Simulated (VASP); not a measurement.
# OsBr2 in VASP: a series of runs

Aim: see how the results for OsBr2 move with the level of theory and the settings. Levels: r2SCAN, PBE. Tasks: single point, relaxation of cell and atoms.

All numbers are computed with VASP 6.6.1; they aren't measurements. Logs are shortened: lines on timing, memory, paths and dates and some standing lists are left out, and cuts for length are marked.

## 1. The cell of the first run

The cell holds a slab with vacuum, 3 atoms: a = 3.544 Å, b = 3.544 Å, c = 30.624 Å, α = 90.00°, β = 90.00°, γ = 120.00°.

## 2. Single point, r2SCAN

POSCAR

```
OsBr2
1.0
    3.5442338316      0.0000000000      0.0000000000
   -1.7721169158      3.0693965351      0.0000000000
    0.0000000000      0.0000000000     30.6239977624
Os Br
1 2
Direct
    0.3333333333      0.6666666667      0.2938871688
    0.6666666667      0.3333333333      0.3469713136
    0.6666666667      0.3333333333      0.2408030240
```

INCAR.step1

```
PREC = Accurate
ENCUT = 520
ISMEAR = -1
SIGMA = 0.02
LREAL = False
LASPH = True
NELM = 100
LDIPOL = True
IDIPOL = 3
DIPOL = 0.5 0.5 0.294
NBANDS = 18
GGA = PE
ALGO = Normal
EDIFF = 1E-4
LWAVE = True
LCHARG = False
```

INCAR.step2

```
PREC = Accurate
ENCUT = 520
EDIFF = 1E-6
ISMEAR = -1
SIGMA = 0.02
LREAL = False
LASPH = True
NELM = 100
ALGO = Normal
ISIF = 2
LWAVE = False
LCHARG = True
LDIPOL = True
IDIPOL = 3
DIPOL = 0.5 0.5 0.294
METAGGA = R2SCAN
LMIXTAU = True
LELF = True
LVHAR = True
LVACPOTAV = True
NBANDS = 18
ISTART = 1
```

KPOINTS

```
Automatic mesh
0
Gamma
  12 12 1
```

Potentials or basis: VASP PAW PBE potentials, release 64 (Os, Br).

Launch:

```
> cat potpaw_PBE.64/Os/POTCAR potpaw_PBE.64/Br/POTCAR > POTCAR
> cp INCAR.step1 INCAR
> mpirun -np 1 vasp_std > vasp.out
> cp INCAR.step2 INCAR
> mpirun -np 1 vasp_std > vasp.out
```

OUTCAR:

```text
PREC = Accurate
   ENCUT = 520
   EDIFF = 1E-6
   ISMEAR = -1
   LREAL = False
   LASPH = True
   NELM = 100
   ISIF = 2
   METAGGA = R2SCAN
   ISTART = 1

 ion  position               nearest neighbor table
   1  0.333  0.667  0.294-   3 2.61   2 2.61   3 2.61   2 2.61   3 2.61   2 2.61
   2  0.667  0.333  0.347-   1 2.61   1 2.61   1 2.61
   3  0.667  0.333  0.241-   1 2.61   1 2.61   1 2.61

  LATTYP: Found a hexagonal cell.
 ALAT       =     3.5442338316
 C/A-ratio  =     8.6405127927

  Lattice vectors:

 A1 = (   3.5442338316,   0.0000000000,   0.0000000000)
 A2 = (  -1.7721169158,   3.0693965351,   0.0000000000)
 A3 = (   0.0000000000,   0.0000000000,  30.6239977624)

Analysis of symmetry for initial positions (statically):
=====================================================================
 Subroutine PRICEL returns:
 Original cell was already a primitive cell.

 Routine SETGRP: Setting up the symmetry group for a
 hexagonal supercell.

 Subroutine GETGRP returns: Found 12 space group operations
 (whereof  6 operations were pure point group operations)
 out of a pool of 24 trial point group operations.

The static configuration has the point symmetry C_3v.
 The point group associated with its full space group is D_3h.

Analysis of symmetry for dynamics (positions and initial velocities):
=====================================================================
 Subroutine PRICEL returns:
 Original cell was already a primitive cell.

 Routine SETGRP: Setting up the symmetry group for a
 hexagonal supercell.

 Subroutine GETGRP returns: Found 12 space group operations
 (whereof  6 operations were pure point group operations)
 out of a pool of 24 trial point group operations.

The dynamic configuration has the point symmetry C_3v.
 The point group associated with its full space group is D_3h.

 Subroutine INISYM returns: Found 12 space group operations
 (whereof  6 operations are pure point group operations),
 and found     1 'primitive' translations

----------------------------------------------------------------------------------------

                                     Primitive cell

  volume of cell :     333.1480

  direct lattice vectors                    reciprocal lattice vectors
     3.544233832  0.000000000  0.000000000     0.282148427  0.162898470  0.000000000
    -1.772116916  3.069396535  0.000000000     0.000000000  0.325796940  0.000000000
     0.000000000  0.000000000 30.623997762     0.000000000  0.000000000  0.032654130

  length of vectors
     3.544233832  3.544233832 30.623997762     0.325796940  0.325796940  0.032654130

  position of ions in fractional coordinates (direct lattice)
     0.333333333  0.666666667  0.293887169
     0.666666667  0.333333333  0.346971314
     0.666666667  0.333333333  0.240803024

  ion indices of the primitive-cell ions
   primitive index   ion index
                 1           1
                 2           2
                 3           3

----------------------------------------------------------------------------------------

 KPOINTS: Automatic mesh

Automatic generation of k-mesh.
 Grid dimensions read from file:
 generate k-points for:   12   12    1

 Generating k-lattice:

  Cartesian coordinates                     Fractional coordinates (reciprocal lattice)
     0.023512369  0.013574873  0.000000000     0.083333333  0.000000000  0.000000000
     0.000000000  0.027149745  0.000000000     0.000000000  0.083333333  0.000000000
     0.000000000  0.000000000  0.032654130     0.000000000  0.000000000  1.000000000

  Length of vectors
     0.027149745  0.027149745  0.032654130

  Shift w.r.t. Gamma in fractional coordinates (k-lattice)
     0.000000000  0.000000000  0.000000000

 Subroutine IBZKPT returns following result:
 ===========================================

 Found     19 irreducible k-points:

 Following reciprocal coordinates:
            Coordinates               Weight
  0.000000  0.000000  0.000000      1.000000
  0.083333  0.000000  0.000000      6.000000
  0.166667  0.000000  0.000000      6.000000
  0.250000  0.000000  0.000000      6.000000
  0.333333  0.000000  0.000000      6.000000
  0.416667  0.000000  0.000000      6.000000
[... 11 lines left out ...]
  0.333333  0.250000  0.000000     12.000000
  0.333333  0.333333  0.000000      2.000000
   k-points           NKPTS =     19   k-points in BZ     NKDIM =     19   number of bands    NBANDS=     18
   number of dos      NEDOS =    301   number of ions     NIONS =      3
   total plane-waves  NPLWV = 188160
   dimension x,y,z NGX =    28 NGY =   28 NGZ =  240
   dimension x,y,z NGXF=    56 NGYF=   56 NGZF=  480
   ions per type =               1   2
   NGX,Y,Z   is equivalent  to a cutoff of  13.13, 13.13, 13.03 a.u.
   NGXF,Y,Z  is equivalent  to a cutoff of  26.27, 26.27, 26.06 a.u.
 SYSTEM =  unknown system
   PREC   = accura    normal or accurate (medium, high low for compatibility)
   ISTART =      1    job   : 0-new  1-cont  2-samecut
   ICHARG =      0    charge: 1-file 2-atom 10-const
   ISPIN  =      1    spin polarized calculation?
   LNONCOLLINEAR =      F non collinear calculations
   LSORBIT =      F    spin-orbit coupling
   LASPH  =      T    aspherical Exc in radial PAW
   ENCUT  =  520.0 eV  38.22 Ry    6.18 a.u.   6.59  6.59 56.94*2*pi/ulx,y,z
   NELM   =    100;   NELMIN=  2; NELMDL=  0     # of ELM steps
   EDIFF  = 0.1E-05   stopping-criterion for ELM
   LREAL  =      F    real-space projection
   EDIFFG = 0.1E-04   stopping-criterion for IOM
   NSW    =      0    number of steps for IOM
   IBRION =     -1    ionic relax: 0-MD 1-quasi-New 2-CG
   NFREE  =      0    steps in history (QN), initial steepest desc. (CG)
   ISIF   =      2    stress and relaxation
   ISYM   =      2    0-nonsym 1-usesym 2-fastsym
   POTIM  = 0.5000    time-step for ionic-motion
   TEBEG  =    0.0;   TEEND  =   0.0 temperature during run
   PSTRESS=    0.0 pullay stress
   NELECT =      22.0000    total number of electrons
   NUPDOWN=      -1.0000    fix difference up-down
   EMIN   =  10.00;   EMAX   =-10.00  energy-range for DOS
   EFERMI =   0.00;   METHOD = LEGACY
   ISMEAR =    -1;   SIGMA  =   0.02  broadening in eV -4-tet -1-fermi 0-gaus
   EFERMI_NEDOS =   21; number of points for ismear=-14 and -15
   IALGO  =     38    algorithm
   IMIX   =      4    mixing-type and parameters
     AMIX     =   0.40;   BMIX     =  1.00
     AMIX_MAG =   1.60;   BMIX_MAG =  1.00
  volume/ion in A,a.u.               =     111.05       749.40
  Fermi-wavevector in a.u.,A,eV,Ry     =   0.661713  1.250457  5.957511  0.437865
  Thomas-Fermi vector in A             =   1.734558
   LORBIT       =      0    0 simple, 1 ext, 2 COOP (PROOUT), +10 PAW based schemes
   METAGGA = R2SCAN    functional components
   LHFCALC =     F    Hartree Fock is set to
   AEXX    =    0.0000 exact exchange contribution
   IVDW    =     0    specifies the selected vdW correction
   LEPSILON=     F    determine dielectric tensor
   LRPA    =     F    only Hartree local field effects (RPA)
 non-spin polarized calculation
  energy-cutoff  :      520.00
  volume of cell :      333.15
 maximum number of plane-waves:      9089
 NGX is ok and might be reduce to    28
   NGX = 13   NGY = 13   NGZ =113

 dipolmoment           0.000000      0.000000     -0.000000 electrons x Angstroem

 number of electron      21.9999998 magnetization

 dipolmoment           0.000000      0.000000      0.000000 electrons x Angstroem

 Free energy of the ion-electron system (eV)
  ---------------------------------------------------
  ext. energy  EPLUGINS =         0.00000000
  ---------------------------------------------------
  free energy    TOTEN  =       -76.63153050 eV

  energy without entropy =      -76.62686892  energy(sigma->0) =      -76.62919971

 E-fermi :  -2.3349     XC(G=0):  -2.4378

 val. band max:       -2.3496378674   @ k =   0.4167   0.0833   0.0000
 cond. band min:      -2.2872087074   @ k =   0.2500   0.0000   0.0000
 fundamental gap:      0.0624291599
 Fermi energy:        -2.3349069182

 k-point     1 :       0.0000    0.0000    0.0000
  band No.  band energies     occupation
      1     -20.6848      2.00000
      2     -19.9562      2.00000
      3      -9.9890      2.00000
      4      -7.1430      2.00000
      5      -7.1430      2.00000
      6      -6.7293      2.00000
[... 10 lines left out ...]
     17       2.0455      0.00000
     18       2.2837      0.00000

 k-point     2 :       0.0833    0.0000    0.0000
  band No.  band energies     occupation
      1     -20.6331      2.00000
      2     -19.9275      2.00000
      3      -9.9070      2.00000
      4      -7.4078      2.00000
      5      -7.1103      2.00000
      6      -6.9992      2.00000
[... 10 lines left out ...]
     17       2.1589      0.00000
     18       2.4133      0.00000

 k-point     3 :       0.1667    0.0000    0.0000
  band No.  band energies     occupation
      1     -20.4881      2.00000
      2     -19.8474      2.00000
      3      -9.6810      2.00000
      4      -8.0438      2.00000
      5      -7.4676      2.00000
      6      -7.0242      2.00000
[... 10 lines left out ...]
     17       2.4842      0.00000
     18       2.7610      0.00000

 k-point     4 :       0.2500    0.0000    0.0000
  band No.  band energies     occupation
      1     -20.2794      2.00000
      2     -19.7333      2.00000
      3      -9.3956      2.00000
      4      -8.7566      2.00000
      5      -8.0273      2.00000
      6      -7.2486      2.00000
[... 270 lines left out ...]
      4      -8.9692      2.00000
      5      -8.7232      2.00000
      6      -7.9250      2.00000
[... 10 lines left out ...]
     17       4.3356      0.00000
     18       4.9112      0.00000

 k-point    18 :       0.3333    0.2500    0.0000
  band No.  band energies     occupation
      1     -19.7340      2.00000
      2     -19.4376      2.00000
      3      -9.6241      2.00000
      4      -9.1597      2.00000
      5      -8.5980      2.00000
      6      -8.1205      2.00000
[... 10 lines left out ...]
     17       5.0139      0.00000
     18       5.7977      0.00000

 k-point    19 :       0.3333    0.3333    0.0000
  band No.  band energies     occupation
      1     -19.7017      2.00000
      2     -19.4196      2.00000
      3      -9.4727      2.00000
      4      -9.2192      2.00000
      5      -8.5366      2.00000
      6      -8.4746      2.00000
[... 10 lines left out ...]
     17       5.8775      0.00000
     18       6.1081      0.00000

------------------------ aborting loop because EDIFF is reached ----------------------------------------

  FORCE on cell =-STRESS in cart. coord.  units (eV):
  Direction    XX          YY          ZZ          XY          YZ          ZX
  --------------------------------------------------------------------------------------
  -------------------------------------------------------------------------------------
  Total        0.0812813      0.0812813      0.1012345      0.0000000     -0.0000000     -0.0000000
  in kB        0.3908985      0.3908985      0.4868575      0.0000000     -0.0000000     -0.0000000
  external PRESSURE =       0.4228848 kB  Pullay stress =       0.0000000 kB

 VOLUME and BASIS-vectors are now :
 -----------------------------------------------------------------------------
  energy-cutoff  :      520.00
  volume of cell :      333.15
      direct lattice vectors                 reciprocal lattice vectors
     3.544233832  0.000000000  0.000000000     0.282148427  0.162898470  0.000000000
    -1.772116916  3.069396535  0.000000000     0.000000000  0.325796940  0.000000000
     0.000000000  0.000000000 30.623997762     0.000000000  0.000000000  0.032654130

 POSITION                                       TOTAL-FORCE (eV/Angst)
 -----------------------------------------------------------------------------------
     -0.00000      2.04626      9.00000         0.000000      0.000000      0.000000
      1.77212      1.02313     10.62565        -0.000000      0.000000      0.035920
      1.77212      1.02313      7.37435        -0.000000      0.000000     -0.035920
 -----------------------------------------------------------------------------------
    total drift:                                0.000000     -0.000000      0.000091

  FREE ENERGIE OF THE ION-ELECTRON SYSTEM (eV)
  ---------------------------------------------------
  free  energy   TOTEN  =       -76.6315305009 eV

  energy  without entropy=      -76.6268689175  energy(sigma->0) =      -76.62919971

 vacuum level on the upper side and lower side of the slab         1.841         1.841
```

Run time: 10 min. Hardware: 1 thread of Intel Xeon Platinum 8559C (Emerald Rapids), shared host; peak memory 0.56 GiB.

Results:

```yaml
Free_energy: -76.6315 eV
Largest_force: 0.036 eV/Å
Band_gap_on_the_k_mesh: zero (bands 11 and 12 overlap by 0.82 eV)
```

Forces on the atoms (eV/Å):
```
Os   0.000  0.000  0.000
Br   0.000  0.000  0.036
Br   0.000  0.000 -0.036
```

Caveat: the PAW data sets were made with another functional, which shifts forces and pressure a little; spin-orbit coupling is left out, which moves the levels of the heavy elements.

## 3. Relaxation of cell and atoms, PBE

This run uses another cell than the first one.

INCAR

```
SYSTEM = OsBr2
ALGO = Normal
DIPOL = 0.5 0.5 0.500
EDIFF = 1E-6
EDIFFG = -0.005
ENCUT = 600
GGA = PE
IBRION = 2
IDIPOL = 3
ISIF = 3
ISMEAR = -1
LASPH = .True.
LCHARG = .False.
LDIPOL = .True.
LREAL = .False.
LWAVE = .False.
NELM = 100
NSW = 80
PREC = Accurate
SIGMA = 0.02
```

KPOINTS

```
k-points
0
Gamma
  12 12 1
  0 0 0
```

POSCAR

```
OsBr2
1.0
    3.4945472400      0.0000000000      0.0000000000
   -1.7472736200      3.0263666846      0.0000000000
    0.0000000000      0.0000000000     18.0000000000
Os Br
1 2
Direct
    0.3333333333      0.6666666667      0.5000000000
    0.6666666667      0.3333333333      0.5947777467
    0.6666666667      0.3333333333      0.4052222533
```

Potentials or basis: VASP PAW PBE potentials, release 64 (Os, Br).

Launch:

```
> cat potpaw_PBE.64/Os/POTCAR potpaw_PBE.64/Br/POTCAR > POTCAR
> mpirun -np 1 vasp_std > vasp.out
```

It took 4.9 min on 1 thread of Intel Xeon Platinum 8559C (Emerald Rapids), shared host; peak memory 0.38 GiB.

It converged, with:

| Quantity | Value |
| --- | --- |
| Free energy | -11.5321 eV |
| Relaxed cell | a = 3.560 Å, b = 3.560 Å, c = 17.480 Å, α = 90.00°, β = 90.00°, γ = 120.00° |
| Space group after relaxing (to 0.1 Å) | P-6m2 (No. 187) |
| Energy gained by relaxing | 5.3 meV/atom |
| Ionic steps | 7 |
| Band gap on the k mesh | zero (bands 11 and 12 overlap by 0.71 eV) |

The path:
| step | energy change (eV) | largest force (eV/Å) | pressure (GPa) | volume (Å³) |
| --- | --- | --- | --- | --- |
| 1 | 0.0000 | 0.2038 | -0.19 | 190.36 |
| 2 | -0.0060 | 0.0060 | 0.30 | 188.29 |
| 3 | -0.0060 | 0.0054 | 0.30 | 188.29 |
| 4 | -0.0117 | 0.0016 | 0.19 | 189.58 |
| 5 | -0.0139 | 0.0168 | -0.11 | 193.35 |
| 6 | -0.0160 | 0.0002 | 0.01 | 191.72 |
| 7 | -0.0160 | 0.0019 | 0.00 | 191.88 |

Final structure:
```yaml
crystal:
  lattice:
    - [3.56028, 0.00000, 0.00000]
    - [-1.78014, 3.08329, 0.00000]
    - [0.00000, 0.00000, 17.47989]
  atoms:
    - { symbol: Os, position: [0.33333, 0.66667, 0.50000] }
    - { symbol: Br, position: [0.66667, 0.33333, 0.59337] }
    - { symbol: Br, position: [0.66667, 0.33333, 0.40663] }
```

Levels at points of the mesh, in eV from the Fermi level:
| k point | band 9 | band 10 | band 11 | band 12 | band 13 | band 14 |
| --- | --- | --- | --- | --- | --- | --- |
| (0.00, 0.00, 0.00) | -1.76 | -0.22 | -0.22 | 0.03 | 0.03 | 1.51 |
| (0.50, 0.00, 0.00) | -2.14 | -0.13 | -0.07 | 0.70 | 0.94 | 2.45 |

Caveat: spin-orbit coupling is left out, which moves the levels of the heavy elements.

The «fundamental gap» in VASP's log is the distance between the sampled levels on either side of the Fermi energy, which even a metal has on a finite mesh.

Refining the calculation:

There is a fault in the input of one of the VASP runs behind these results (OsBr2, PBE, 12×12×1 mesh). ISIF = 3 relaxes the whole cell, including the vector across the vacuum. That length has no physical value to relax to, so the relaxed volume means nothing, and if the vacuum shrinks the periodic images begin to interact. Only the in-plane vectors should relax.

So the calculation was run again with this line in the INCAR, and nothing else changed:

```
LATTICE_CONSTRAINTS = .TRUE. .TRUE. .FALSE.
```

|  | first run | second run |
| --- | --- | --- |
| length of the vector across the vacuum (Å) | 17.480 | 18.000 |
| relaxed length of the first cell vector (Å) | 3.560 | 3.559 |
| relaxed length of the second cell vector (Å) | 3.560 | 3.559 |

The first run's third vector and volume are artefacts of the relaxation. The in-plane vectors agree to 0.002 Å, so those stand.

Both runs used VASP 6.6.1, the later one in a build with local bug fixes that don't change this comparison. The second took 7.0 min on one core of an Intel Xeon Platinum 8375C, on a shared host.
